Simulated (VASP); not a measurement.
# PbS (Cmcm) in VASP: G0W0 quasiparticle levels with LDA

Aim: the G0W0 quasiparticle levels of PbS with LDA.

All numbers are computed with VASP 6.6.1; they aren't measurements. Logs are shortened: lines on timing, memory, paths and dates and some standing lists are left out, and cuts for length are marked.

## Step 1: Starting point

The structure is orthorhombic, space group Cmcm (No. 63). The conventional cell has a = 4.160 Å, b = 11.983 Å, c = 4.279 Å, α = 90.00°, β = 90.00°, γ = 90.00°. Pb (site symmetry m2m) has 5 S at 2.69 to 2.99 Å as nearest neighbours. S (site symmetry m2m) is surrounded by 5 Pb at 2.69 to 2.99 Å.

Measurements of this composition are mostly on another form, of space group No. 225.

## Step 2: G0W0 quasiparticle levels, LDA

Input file POSCAR:

```
PbS
1.0
    2.0799526950     -5.9912968650      0.0000000000
    2.0799526950      5.9912968650      0.0000000000
    0.0000000000      0.0000000000      4.2793209400
Pb S
2 2
Direct
    0.1305633500      0.8694366500      0.2500000000
    0.8694366500      0.1305633500      0.7500000000
    0.3547970900      0.6452029100      0.2500000000
    0.6452029100      0.3547970900      0.7500000000
```

Input file INCAR.step1:

```
PREC = Accurate
ENCUT = 500
EDIFF = 1E-8
ISMEAR = 0
SIGMA = 0.01
LREAL = F
LASPH = T
NELM = 60
ALGO = Normal
LWAVE = T
LCHARG = F
KPAR = 4
```

Input file INCAR.step2:

```
PREC = Accurate
ENCUT = 500
EDIFF = 1E-8
ISMEAR = 0
SIGMA = 0.01
LREAL = F
LASPH = T
NELM = 1
ALGO = Exact
LWAVE = T
LCHARG = F
NBANDS = 340
LOPTICS = T
ISTART = 1
KPAR = 4
```

Input file INCAR.step3:

```
PREC = Accurate
ENCUT = 500
EDIFF = 1E-8
ISMEAR = 0
SIGMA = 0.01
LREAL = F
LASPH = T
ALGO = EVGW0
LWAVE = F
LCHARG = F
NELMGW = 1
NBANDS = 340
ENCUTGW = 120
NOMEGA = 50
PRECFOCK = Fast
ISTART = 1
NBANDSGW = 30
KPAR = 4
```

Input file KPOINTS:

```
regular mesh
0
Gamma
  4 4 4
```

Potentials or basis: VASP PAW LDA potentials, release 64 (Pb_d_GW, S_GW).

Command:

```
$ cat potpaw_LDA.64/Pb_d_GW/POTCAR potpaw_LDA.64/S_GW/POTCAR > POTCAR
$ cp INCAR.step1 INCAR
$ mpirun -np 4 vasp_std > vasp.out
$ cp INCAR.step2 INCAR
$ mpirun -np 4 vasp_std > vasp.out
$ cp INCAR.step3 INCAR
$ mpirun -np 4 vasp_std > vasp.out
```

OUTCAR:

```text
PREC = Accurate
   ENCUT = 500
   EDIFF = 1E-8
   ISMEAR = 0
   LREAL = F
   LASPH = T
   NELMGW = 1
   ENCUTGW = 120
   PRECFOCK = Fast
   ISTART = 1

 ion  position               nearest neighbor table
   1  0.131  0.869  0.250-   3 2.69
   2  0.869  0.131  0.750-   4 2.69
   3  0.355  0.645  0.250-   1 2.69
   4  0.645  0.355  0.750-   2 2.69

  LATTYP: Found a base centered orthorhombic cell.
 ALAT       =     4.1599053900
 B/A-ratio  =     2.8804966956
 C/A-ratio  =     1.0287063139

  Lattice vectors:

 A1 = (   2.0799526950,  -5.9912968650,   0.0000000000)
 A2 = (   2.0799526950,   5.9912968650,   0.0000000000)
 A3 = (   0.0000000000,   0.0000000000,   4.2793209400)

Analysis of symmetry for initial positions (statically):
=====================================================================
 Subroutine PRICEL returns:
 Original cell was already a primitive cell.

 Routine SETGRP: Setting up the symmetry group for a
 base centered orthorhombic supercell.

 Subroutine GETGRP returns: Found  8 space group operations
 (whereof  4 operations were pure point group operations)
 out of a pool of  8 trial point group operations.

The static configuration has the point symmetry C_2h.
 The point group associated with its full space group is D_2h.

Analysis of symmetry for dynamics (positions and initial velocities):
=====================================================================
 Subroutine PRICEL returns:
 Original cell was already a primitive cell.

 Routine SETGRP: Setting up the symmetry group for a
 base centered orthorhombic supercell.

 Subroutine GETGRP returns: Found  8 space group operations
 (whereof  4 operations were pure point group operations)
 out of a pool of  8 trial point group operations.

The dynamic configuration has the point symmetry C_2h.
 The point group associated with its full space group is D_2h.

 Subroutine INISYM returns: Found  8 space group operations
 (whereof  4 operations are pure point group operations),
 and found     1 'primitive' translations

----------------------------------------------------------------------------------------

                                     Primitive cell

  volume of cell :     106.6545

  direct lattice vectors                    reciprocal lattice vectors
     2.079952695 -5.991296865  0.000000000     0.240390083 -0.083454386  0.000000000
     2.079952695  5.991296865  0.000000000     0.240390083  0.083454386  0.000000000
     0.000000000  0.000000000  4.279320940     0.000000000  0.000000000  0.233681936

  length of vectors
     6.342069168  6.342069168  4.279320940     0.254464195  0.254464195  0.233681936

  position of ions in fractional coordinates (direct lattice)
     0.130563350  0.869436650  0.250000000
     0.869436650  0.130563350  0.750000000
     0.354797090  0.645202910  0.250000000
     0.645202910  0.354797090  0.750000000

  ion indices of the primitive-cell ions
   primitive index   ion index
                 1           1
                 2           2
                 3           3
                 4           4

----------------------------------------------------------------------------------------

 KPOINTS: regular mesh

Automatic generation of k-mesh.
 Grid dimensions read from file:
 generate k-points for:    4    4    4

 Generating k-lattice:

  Cartesian coordinates                     Fractional coordinates (reciprocal lattice)
     0.060097521 -0.020863596  0.000000000     0.250000000  0.000000000  0.000000000
     0.060097521  0.020863596  0.000000000     0.000000000  0.250000000  0.000000000
     0.000000000  0.000000000  0.058420484     0.000000000  0.000000000  0.250000000

  Length of vectors
     0.063616049  0.063616049  0.058420484

  Shift w.r.t. Gamma in fractional coordinates (k-lattice)
     0.000000000  0.000000000  0.000000000

 Subroutine IBZKPT returns following result:
 ===========================================

 Found     21 irreducible k-points:

 Following reciprocal coordinates:
            Coordinates               Weight
  0.000000  0.000000  0.000000      1.000000
  0.250000 -0.000000  0.000000      4.000000
  0.500000 -0.000000  0.000000      2.000000
  0.250000  0.250000  0.000000      2.000000
  0.500000  0.250000  0.000000      4.000000
 -0.250000  0.250000  0.000000      2.000000
[... 13 lines left out ...]
 -0.250000  0.250000  0.500000      2.000000
  0.500000  0.500000  0.500000      1.000000
   k-points           NKPTS =     21   k-points in BZ     NKDIM =     64   number of bands    NBANDS=    340
   number of dos      NEDOS =    301   number of ions     NIONS =      4
   total plane-waves  NPLWV =  73728
   dimension x,y,z NGX =    48 NGY =   48 NGZ =   32
   dimension x,y,z NGXF=    96 NGYF=   96 NGZF=   64
   ions per type =               2   2
   NGX,Y,Z   is equivalent  to a cutoff of  12.58, 12.58, 12.43 a.u.
   NGXF,Y,Z  is equivalent  to a cutoff of  25.16, 25.16, 24.86 a.u.
 SYSTEM =  unknown system
   PREC   = accura    normal or accurate (medium, high low for compatibility)
   ISTART =      1    job   : 0-new  1-cont  2-samecut
   ICHARG =      0    charge: 1-file 2-atom 10-const
   ISPIN  =      1    spin polarized calculation?
   LNONCOLLINEAR =      F non collinear calculations
   LSORBIT =      F    spin-orbit coupling
   LASPH  =      T    aspherical Exc in radial PAW
   ENCUT  =  500.0 eV  36.75 Ry    6.06 a.u.  11.56 11.56  7.80*2*pi/ulx,y,z
   NELM   =     60;   NELMIN=  2; NELMDL=  0     # of ELM steps
   EDIFF  = 0.1E-07   stopping-criterion for ELM
   LREAL  =      F    real-space projection
   EDIFFG = 0.1E-06   stopping-criterion for IOM
   NSW    =      0    number of steps for IOM
   IBRION =     -1    ionic relax: 0-MD 1-quasi-New 2-CG
   NFREE  =      0    steps in history (QN), initial steepest desc. (CG)
   ISIF   =      0    stress and relaxation
   ISYM   =      3    0-nonsym 1-usesym 2-fastsym
   POTIM  = 0.5000    time-step for ionic-motion
   TEBEG  =    0.0;   TEEND  =   0.0 temperature during run
   PSTRESS=    0.0 pullay stress
   NELECT =      44.0000    total number of electrons
   NUPDOWN=      -1.0000    fix difference up-down
   EMIN   =  10.00;   EMAX   =-10.00  energy-range for DOS
   EFERMI =   0.00;   METHOD = LEGACY
   ISMEAR =     0;   SIGMA  =   0.01  broadening in eV -4-tet -1-fermi 0-gaus
   EFERMI_NEDOS =   21; number of points for ismear=-14 and -15
   IALGO  =     38    algorithm
   IMIX   =      4    mixing-type and parameters
     AMIX     =   0.40;   BMIX     =  1.00
     AMIX_MAG =   1.60;   BMIX_MAG =  1.00
  volume/ion in A,a.u.               =      26.66       179.94
  Fermi-wavevector in a.u.,A,eV,Ry     =   1.218707  2.303022 20.208012  1.485247
  Thomas-Fermi vector in A             =   2.353984
   LORBIT       =      0    0 simple, 1 ext, 2 COOP (PROOUT), +10 PAW based schemes
   GGA     = CA    functional components
   LHFCALC =     T    Hartree Fock is set to
   PRECFOCK=fast      Normal, Fast or Accurate (Low or Medium for compatibility)
   ENCUT4O =  -1.0   cutoff for four orbital integrals eV
   NKREDX  =     1    reduce k-point grid by
   NKREDY  =     1    reduce k-point grid by
   NKREDZ  =     1    reduce k-point grid by
   AEXX    =    1.0000 exact exchange contribution
   HFSCREEN=    0.0000 screening length (either q_TF or 0.3 A-1)
   HFSCREENC=   0.0000 screening length for correlation (either q_TF or 0.3 A-1)
   ENCUTFOCK=  -1.0 apply spherical cutoff to Coloumb kernel
   IVDW    =     0    specifies the selected vdW correction
   LEPSILON=     F    determine dielectric tensor
   LRPA    =     F    only Hartree local field effects (RPA)
   LRPAFORCE           =     F    calculate RPA forces
   ENCUTGW             = 120.0    cutoff for response function in eV
   ENCUTGWSOFT         =  96.0    soft cutoff for Coulomb kernel in GW response function in eV
   ENCUTLF             =  -1.0    cutoff for local field effects
   NELMGW              =     1    number of iterations in solving QP/BSE equation
   NELMHF              =     1    number of iterations in the inner HF iteration
   NKREDLFX            =     1    NKREDLFY  =   1   NKREDLFZ  =   1
 non-spin polarized calculation
 Gauss-broadening in eV      SIGMA  =   0.01
  energy-cutoff  :      500.00
  volume of cell :      106.65
 maximum number of plane-waves:      2734
 NGX is ok and might be reduce to    48
  NGX = 28; NGY = 28; NGZ = 18
   NGX = 23   NGY = 23   NGZ = 15
 maximum number of plane-waves:       326
 NGX is ok and might be reduce to    28

 QP shifts <psi_nk| G(iteration)W_0 |psi_nk>: iteration 1
 for sc-GW calculations column KS-energies equals QP-energies in previous step
 and V_xc(KS)=  KS-energies - (<T + V_ion + V_H > + <T+V_H+V_ion>^1  + <V_x>^1)

 k-point   1 :       0.0000    0.0000    0.0000
  band No.  KS-energies  QP-energies   sigma(KS)   V_xc(KS)     V^pw_x(r,r')   Z            occupation Imag(sigma)

      1    -135.5477    -163.2431     -29.0290       6.2344     -36.1151       0.7854       2.0000       1.4253
      2    -135.5477    -163.2431     -29.0290       6.2344     -36.1151       0.7854       2.0000       1.4253
      3     -13.6135     -22.0430     -20.5433      -9.9931     -25.1481       0.7990       2.0000       1.1937
      4     -13.5072     -22.2618     -20.7949      -9.8556     -25.2124       0.8003       2.0000       1.0604
      5     -13.4966     -22.2362     -20.7697      -9.8314     -25.1618       0.7990       2.0000       1.0418
      6     -13.4944     -22.2467     -20.7718      -9.8182     -25.1530       0.7990       2.0000       1.0386
[... 22 lines left out ...]
     29       8.6746       9.3426     -10.4267     -11.2341      -6.3023       0.8273       0.0000      -0.8596
     30       9.5445      10.1199      -8.7271      -9.4209      -4.6343       0.8294       0.0000      -0.7649

 k-point   2 :       0.2500   -0.0000    0.0000
  band No.  KS-energies  QP-energies   sigma(KS)   V_xc(KS)     V^pw_x(r,r')   Z            occupation Imag(sigma)

      1    -135.5478    -163.1739     -29.0290       6.2338     -36.1151       0.7834       2.0000       1.4254
      2    -135.5478    -163.1739     -29.0290       6.2338     -36.1151       0.7834       2.0000       1.4254
      3     -13.5795     -22.0997     -20.6237      -9.9646     -25.1845       0.7993       2.0000       1.1606
      4     -13.4966     -22.2439     -20.8069      -9.8773     -25.2443       0.8003       2.0000       1.0712
      5     -13.4941     -22.2430     -20.7846      -9.8401     -25.1892       0.7994       2.0000       1.0499
      6     -13.4750     -22.2525     -20.8431      -9.8667     -25.2831       0.7997       2.0000       1.0656
[... 22 lines left out ...]
     29       9.5720      10.0985      -8.3818      -9.0120      -4.2522       0.8353       0.0000      -0.7659
     30      10.4577      11.0545      -8.3030      -9.0193      -4.1595       0.8332       0.0000      -0.7662

 k-point   3 :       0.5000   -0.0000    0.0000
  band No.  KS-energies  QP-energies   sigma(KS)   V_xc(KS)     V^pw_x(r,r')   Z            occupation Imag(sigma)

      1    -135.5477    -163.2222     -29.0291       6.2342     -36.1151       0.7848       2.0000       1.4254
      2    -135.5477    -163.2222     -29.0291       6.2342     -36.1151       0.7848       2.0000       1.4254
      3     -13.5265     -22.2017     -20.7457      -9.9062     -25.2268       0.8003       2.0000       1.1042
      4     -13.5173     -22.1824     -20.7610      -9.9282     -25.2563       0.7999       2.0000       1.1091
      5     -13.4969     -22.2509     -20.7997      -9.8541     -25.2267       0.7998       2.0000       1.0659
      6     -13.4939     -22.2618     -20.8211      -9.8677     -25.2702       0.8005       2.0000       1.0800
[... 22 lines left out ...]
     29      10.4900      11.2483      -8.6043      -9.5188      -4.3063       0.8292       0.0000      -0.8358
     30      11.7021      12.5883      -8.2424      -9.3073      -3.8487       0.8323       0.0000      -0.8514

 k-point   4 :       0.2500    0.2500    0.0000
  band No.  KS-energies  QP-energies   sigma(KS)   V_xc(KS)     V^pw_x(r,r')   Z            occupation Imag(sigma)

      1    -135.5477    -163.2296     -29.0291       6.2343     -36.1151       0.7850       2.0000       1.4254
      2    -135.5477    -163.2296     -29.0291       6.2343     -36.1151       0.7850       2.0000       1.4254
      3     -13.5268     -22.1982     -20.7443      -9.9068     -25.2262       0.8001       2.0000       1.1046
      4     -13.5171     -22.1886     -20.7636      -9.9255     -25.2559       0.8001       2.0000       1.1076
      5     -13.5038     -22.2555     -20.7967      -9.8572     -25.2321       0.8000       2.0000       1.0727
      6     -13.4832     -22.2566     -20.8343      -9.8694     -25.2808       0.8001       2.0000       1.0764
[... 532 lines left out ...]
     29       9.5072      10.0166      -8.3309      -8.9407      -4.2906       0.8352       0.0000      -0.7414
     30       9.5072      10.0166      -8.3309      -8.9407      -4.2906       0.8352       0.0000      -0.7414

 k-point  20 :      -0.2500    0.2500    0.5000
  band No.  KS-energies  QP-energies   sigma(KS)   V_xc(KS)     V^pw_x(r,r')   Z            occupation Imag(sigma)

      1    -135.5478    -163.1662     -29.0290       6.2336     -36.1150       0.7832       2.0000       1.4254
      2    -135.5478    -163.1662     -29.0290       6.2336     -36.1150       0.7832       2.0000       1.4254
      3     -13.5371     -22.2095     -20.7400      -9.9014     -25.2151       0.8001       2.0000       1.1010
      4     -13.5371     -22.2095     -20.7400      -9.9014     -25.2151       0.8001       2.0000       1.1010
      5     -13.4861     -22.2564     -20.8262      -9.8648     -25.2681       0.8001       2.0000       1.0738
      6     -13.4861     -22.2564     -20.8262      -9.8648     -25.2681       0.8001       2.0000       1.0738
[... 22 lines left out ...]
     29      11.9447      12.5956      -8.2946      -9.0700      -3.8035       0.8394       0.0000      -0.9436
     30      11.9447      12.5956      -8.2946      -9.0700      -3.8035       0.8394       0.0000      -0.9436

 k-point  21 :       0.5000    0.5000    0.5000
  band No.  KS-energies  QP-energies   sigma(KS)   V_xc(KS)     V^pw_x(r,r')   Z            occupation Imag(sigma)

      1    -135.5478    -163.1790     -29.0290       6.2339     -36.1150       0.7836       2.0000       1.4254
      2    -135.5478    -163.1790     -29.0290       6.2339     -36.1150       0.7836       2.0000       1.4254
      3     -13.5420     -22.2105     -20.7348      -9.8997     -25.2088       0.8000       2.0000       1.1010
      4     -13.5420     -22.2105     -20.7348      -9.8997     -25.2088       0.8000       2.0000       1.1010
      5     -13.4792     -22.2571     -20.8401      -9.8694     -25.2856       0.8001       2.0000       1.0744
      6     -13.4792     -22.2571     -20.8401      -9.8694     -25.2856       0.8001       2.0000       1.0744
[... 22 lines left out ...]
     29      11.1617      11.7966      -8.0119      -8.7709      -3.6634       0.8365       0.0000      -0.8582
     30      11.1617      11.7966      -8.0119      -8.7709      -3.6634       0.8365       0.0000      -0.8582
```

Run time: 25 min. Hardware: 4 MPI ranks of AMD EPYC 9R45 (Zen 5), shared host; peak memory 3.4 GiB.

What came out:

* Band gap on the k mesh, mean-field level: 1.15 eV, indirect (least direct gap 1.51 eV)
* Quasiparticle gap: 2.16 eV
* Least direct quasiparticle gap: 2.45 eV

Caveat: screening cutoff and mesh are small and nothing is extrapolated, so the quasiparticle values aren't converged; spin-orbit coupling is left out, which as a rule narrows the gap of such compounds by several tenths of an eV.

Checking the settings:

There is a warning in the output of the VASP run above:

```
Automatic setting of frequency mesh for GW failed. Frequency mesh
properly not suitable for determining QP energies. Consider
increasing number of kpoints.
```

The frequency grid, with NOMEGA = 50 and OMEGAMAX left to VASP, is too coarse for a Kohn–Sham gap of 1.15 eV. The warning speaks of k-points, but it appears when OMEGAMAX/NOMEGA is more than about half the Kohn–Sham gap, and a denser frequency grid ends it on the same k mesh.

The run was repeated with these lines in the INCAR, and nothing else changed:

```
NOMEGA = 96
OMEGAMAX = 30
```

The warning no longer appears. A third run, with NOMEGA = 192, tests whether that is enough.

|  | first run | second run | third run |
| --- | --- | --- | --- |
| quasiparticle gap (eV) | 2.16 | 1.57 | 1.55 |
| least direct quasiparticle gap (eV) | 2.45 | 1.80 | 1.79 |

The coarse grid made the gap 0.59 eV wider than the second run's. Refining further moves it by only 0.02 eV, so about 1.55 eV is the value to keep from these settings. The k mesh, the bands and the response cutoff are unchanged, so this says nothing about their convergence.

All runs used VASP 6.6.1, the later ones in a build with local bug fixes that don't change this comparison. The second took 94 min on one core of an Intel Xeon 6975P-C, on a shared host.
